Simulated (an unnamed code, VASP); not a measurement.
# Mo2C in two plane-wave programs

One calculation is typed for both programs; each brings its own data sets. How far apart do they land? The cell is taken from a series of runs on this material, whose earlier steps may have relaxed, scaled, displaced or heated it; both programs get it as it stands.

Program: the unnamed code. Level of theory: plane waves, with VASP 6.6.1 beside it; PBEsol. Results are calculated unless marked as measured.

### Step 1. Starting point

The cell holds 3 atoms: 1 C and 2 Mo. Cell: a = 2.960 Å, b = 2.938 Å, c = 28.600 Å, α = 90.0°, β = 90.0°, γ = 120.2°. Vacuum lies along c.

### Step 2. The unnamed code: zone-centre phonons, PBEsol

The unnamed code runs on its PAW soft_1 files.

Second derivatives magnify differences that forces hide, and they need a tight electronic threshold.

input.yaml reads:

```yaml
crystal:
  lattice:
    - [2.959898927, 0.0, 0.0]
    - [-1.4799494635, 2.5377141868, 0.0]
    - [0.0, 0.0, 28.6]
  atoms:
    - { symbol: C, position: [0.0, 0.0, 0.3496503497] }
    - { symbol: Mo, position: [0.3337837112, 0.6675674224, 0.3908931482] }
    - { symbol: Mo, position: [0.6662162888, 0.3324325776, 0.3084075511] }
  periodic: [true, true, false]
kpoints:
  mp_grid: { grid: [18, 18, 1] }
hamiltonian:
  xc: pbesol
  pseudopotentials: { kind: paw, paw: { folder: soft_1 }, xc_functional: pbe }
scf:
  occupations: { method: methfessel_paxton, width: 0.2 }
output:
  eigenvalues: true
phonons:
  method: dfpt
```

Run with:

```console
$ dft run input.yaml --threads 4 --pin off --max-ram 16384MiB --backend cpu --events-out ev --progress --plain --runs-dir out
```

Numbers of over 12 decimals in the logs are rounded to 6 here.

What it wrote:

```text
Warning: crystal.symmetry: narrowed to the stabiliser of the run's FFT grids — unitary ops 4 → 2. A phonons.method: dfpt run fills in the rows of the dynamical matrix that it does not solve by its symmetry operations, which is exact only for operations that map its FFT grids onto themselves: filled in by any other, the frequencies could depend on the order in which like atoms are typed, or, by more than the grids' own error, on where the crystal sits among the grids' points. Excluded: 2 operations. The run can therefore solve more perturbations, solve them on more k-points, or both, and cost more. [rest of the remark cut]
Engine: dft, aarch64-unknown-linux-gnu
Pseudopotentials: kind: paw
Pseudopotential: C, paw, valence charge 4, recommended cutoff 420 eV (normal), soft_1/C.paw
Pseudopotential: Mo, paw, valence charge 14, recommended cutoff 420 eV (normal), soft_1/Mo.paw
Functional definition: PBEsol
  exchange = pbesol_x
  correlation = pbesol_c
Crystal: 3 atoms, lattice volume = 214.825 Å³
Basis set: ecut = 420 eV, 4135 PW (Γ), exchange–correlation on 40×40×384 points (8 copies of the dense FFT grid, shifted against one another)
Bands: 20, of which v1, the nominal top of the filled ones, is band 16 counted from 1 (15 counted from 0)
Symmetry: 4 space group operations
k-points: 91 of 324 (irreducible under 2 space group operations, time reversal used)
Non-local potential: C, projectors of the file, l = 0: 2, l = 1: 2, l = 2: 1
Non-local potential: Mo, projectors of the file, l = 0: 3, l = 1: 2, l = 2: 2, l = 3: 1
PAW form: soft (Blöchl's): semilocal exchange-correlation on the pseudo side does not see the compensation charge
PAW frozen core: C, regenerated for the run's functional, and the local potential with it (the file was generated under x = pbe(κ = 0.804, μ = 0.219515), c = pbe(β = 0.066725))
PAW frozen core: Mo, regenerated for the run's functional, and the local potential with it (the file was generated under x = pbe(κ = 0.804, μ = 0.219515), c = pbe(β = 0.066725))
PAW one-centre angular grid: C, 110 points (default); XC on 64 Gauss nodes
PAW one-centre angular grid: Mo, 590 points (default); XC on 64 Gauss nodes
Initial density: superposition of atomic densities (neutral atoms: chi_scale 0, normalization atom)
Initial wavefunctions: pseudopotential atomic-orbital guess
Functional: x = pbesol(κ = 0.804, μ = 0.123457), c = pbesol(β = 0.046)
SCF iter   1: F=—  HF=-10044.181738 eV  |F-HF|=—  |Δ(HF+E_count)|=         —  Δρ=7.25e-2  dr2=2.19e1  ethr=3.10e-3  ⟨swp⟩=11.9  Hψ=33450  notcnv=0
automatic band count: the SCF goes on with 24 bands, as 20 were too few: they end inside the smearing window of the response
preconditioner: auto → LDOS  [metal: Δε(μ)=0.026 eV  Ē_g=9.255 eV  σ=0.200 eV  W_gap=0.11  n_scr=18 (ndim 8)  ℏωp=10.1 eV  f_vac=0.746  D(μ)=2.96/eV (n_scr^D=14)  β→1.0]
SCF iter   2: F=—  HF=-10040.118406 eV  |F-HF|=—  |Δ(HF+E_count)|=    4.06e0  S|Δr|=    0.00e0  Δρ=3.59e-2  dr2=4.71e0  ethr=3.10e-3  ⟨swp⟩=5.3  Hψ=7526  notcnv=0  defer=241
SCF iter   3: F=—  HF=-10039.189341 eV  |F-HF|=—  |Δ(HF+E_count)|=   9.29e-1  S|Δr|=    0.00e0  Δρ=7.88e-3  dr2=2.41e-1  ethr=3.10e-3  ⟨swp⟩=5.0  Hψ=7449  notcnv=0  defer=211
SCF iter   4: F=—  HF=-10039.122957 eV  |F-HF|=—  |Δ(HF+E_count)|=   6.64e-2  S|Δr|=    0.00e0  Δρ=1.78e-3  dr2=7.17e-3  ethr=7.52e-4  ⟨swp⟩=3.4  Hψ=5243  notcnv=0  defer=223
SCF iter   5: F=—  HF=-10039.124675 eV  |F-HF|=—  |Δ(HF+E_count)|=   1.72e-3  S|Δr|=    0.00e0  Δρ=4.75e-4  dr2=5.12e-4  ethr=2.24e-5  ⟨swp⟩=3.9  Hψ=4767  notcnv=0  defer=223
SCF iter   6: F=—  HF=-10039.124777 eV  |F-HF|=—  |Δ(HF+E_count)|=   1.01e-4  S|Δr|=    0.00e0  Δρ=1.36e-4  dr2=4.19e-5  ethr=1.60e-6  ⟨swp⟩=3.9  Hψ=4334  notcnv=0  defer=223
SCF iter   7: F=—  HF=-10039.124807 eV  |F-HF|=—  |Δ(HF+E_count)|=   3.03e-5  S|Δr|=    0.00e0  Δρ=3.72e-5  dr2=4.41e-6  ethr=1.31e-7  ⟨swp⟩=3.6  Hψ=4408  notcnv=0  defer=223
SCF iter   8: F=—  HF=-10039.124809 eV  |F-HF|=—  |Δ(HF+E_count)|=   1.58e-6  S|Δr|=    0.00e0  Δρ=1.02e-5  dr2=3.43e-7  ethr=1.38e-8  ⟨swp⟩=4.0  Hψ=4504  notcnv=0  defer=223
SCF iter   9: F=—  HF=-10039.124949 eV  |F-HF|=—  |Δ(HF+E_count)|=   1.41e-4  S|Δr|=    0.00e0  Δρ=2.91e-6  dr2=2.15e-8  ethr=1.07e-9  ⟨swp⟩=3.9  Hψ=4995  notcnv=0  defer=223
SCF iter  10: F=—  HF=-10039.124949 eV  |F-HF|=—  |Δ(HF+E_count)|=   1.63e-8  S|Δr|=    0.00e0  Δρ=4.83e-7  dr2=1.17e-9  ethr=6.71e-11  ⟨swp⟩=4.1  Hψ=4804  notcnv=0  defer=223
SCF iter  11: F=—  HF=-10039.124949 eV  |F-HF|=—  |Δ(HF+E_count)|=   4.41e-9  S|Δr|=    0.00e0  Δρ=8.92e-8  dr2=1.07e-11  ethr=3.65e-12  ⟨swp⟩=3.5  Hψ=4054  notcnv=0  defer=223
SCF iter  12: F=-10039.124949 eV  HF=-10039.124949 eV  |F-HF|=6.91e-11  |Δ(HF+E_count)|=  3.95e-10  S|Δr|=    0.00e0  Δρ=3.33e-8  dr2=1.90e-12  ethr=1.00e-12  ⟨swp⟩=26.2  Hψ=22499  notcnv=0
SCF 1 converged in 12 iterations: F = -10039.124949 eV  dr2 = 1.90e-12
  greatest PAW one-centre occupation: 0.999 electrons in one spin orbital (limit 2), on the Mo atom at site 2 (counted from 0), in its partial waves of l = 0
DFPT response loops at Γ: preconditioner auto → none (partly filled bands, converged f_vac=0.754); β = 0.50; Broyden in place of MSR1
SCF converged after 12 iterations
Stability not checked: this state was not tested for a lower state beside it, because cold or Methfessel-Paxton smearing, or corrected tetrahedra, fill the levels in a way that the test cannot read (fill_not_monotonic; see scf.lower_state_search)
Free energy (F): -10039.124949 eV
Harris-Foulkes:  -10039.124949 eV  (|F-HF|=6.91e-11)
Internal energy: -10039.131797 eV  (E = F + TS)
E sigma→0 (E₀):  -10039.126661 eV
Entropy (-TS):   0.006848 eV (2.283 meV/atom)
Fermi energy:    -5.027850 eV
--- Per-component energies (eV) ---
  E_band       = -900.454059
  E_kinetic    = 931.251250
  E_local      = -72943.286482  (includes V_loc(G=0)·N_el)
  E_nonlocal   = 325.128786
  E_hartree    = 35805.131951
  E_xc         = -395.796526
  E_vxc        = -494.442963  (∫ρ·V_xc dr)
  E_paw        = -6404.710539  (= ΣΔE_a)
  E_vpaw       = -329.368661  (= ΣTr[D̂ρ^β])
  E_aug_tail   = 0.000127  (compensation charges beyond the density's cutoff)
  E_ewald      = 32642.709936
  E_core_change = 0.439700  (= ΣΔE_core)
  E_smearing   = 0.006848  (= −TS)
  E_closure    = -0.000000  (closes the sum)
  Σ components = -10039.124949   (vs F -10039.124949, Δ=0.00e0)
--- Band table (eV; the first three rows and the last of 91) ---
  k-point 0: bands = [... 12 lower, -7.3264, -6.4459, -6.2859, -5.7212, -5.6517, -4.7835, -4.7471, -3.7782, ... 4 higher]
  k-point 1: bands = [... 12 lower, -7.3012, -6.4718, -6.3695, -5.7736, -5.5977, -4.8388, -4.7824, -3.6982, ... 4 higher]
  k-point 2: bands = [... 12 lower, -7.2678, -6.8169, -6.1492, -6.0626, -5.4870, -4.9128, -4.7017, -3.5349, ... 4 higher]
  k-point 90: bands = [... 12 lower, -7.6857, -6.9246, -6.3181, -5.3206, -4.1977, -3.2782, -2.4272, -2.2894, ... 4 higher]
  ° read free of the cell's end (the report's vacuum.weakly_bound_levels)
--- Phonons (Γ-DFPT): 9 representative perturbations + reference, on 91 of 324 k-points (Σ response iterations 45) ---
  ASR residual: 2.781e-5 → 0.000e0 eV/Å²; symmetrization residual: 4.935e-6 eV/Å²
  The last average, over the group as it would stand without the narrowing to the FFT grids, took up to 1.940e-6 eV/Å² of the zone centre's force constants
  ASR residual per site (eV/Å²): 1.61e-5 2.78e-5 2.70e-5
  Γ frequencies (cm⁻¹): 0.00 0.00 0.00 161.41 166.87 218.59 639.37 649.87 676.95
  non-analytic LO–TO correction: not included (Born effective charges unavailable; polar crystals: no LO–TO splitting at Γ)
```

It took 1.7 min on 4 threads of Arm Neoverse V2, shared host; peak memory 1.5 GiB.

In the SCF lines HF is the Harris–Foulkes energy and dr2 the Hartree energy of the density residual, in eV; the loop may stop once dr2 is under the threshold and the program's other checks hold. Hψ counts applications of the Hamiltonian.

(Part 1 of 2 ends here.)

[Lines on the potential files, build, host, timing and source positions are cut from VASP's logs without a mark.]

[Logs are printed without paths, hosts, clocks, repeated set-up lines and the standing remarks that a program may print on its own settings, such as how far it seeks lower states.]

[Hosts, paths, dates, database ids (printed as entryN), source tags and the programs' standing remarks are cut or masked in the printed files.]

[VASP runs that did not converge can be left out without a line of their own.]
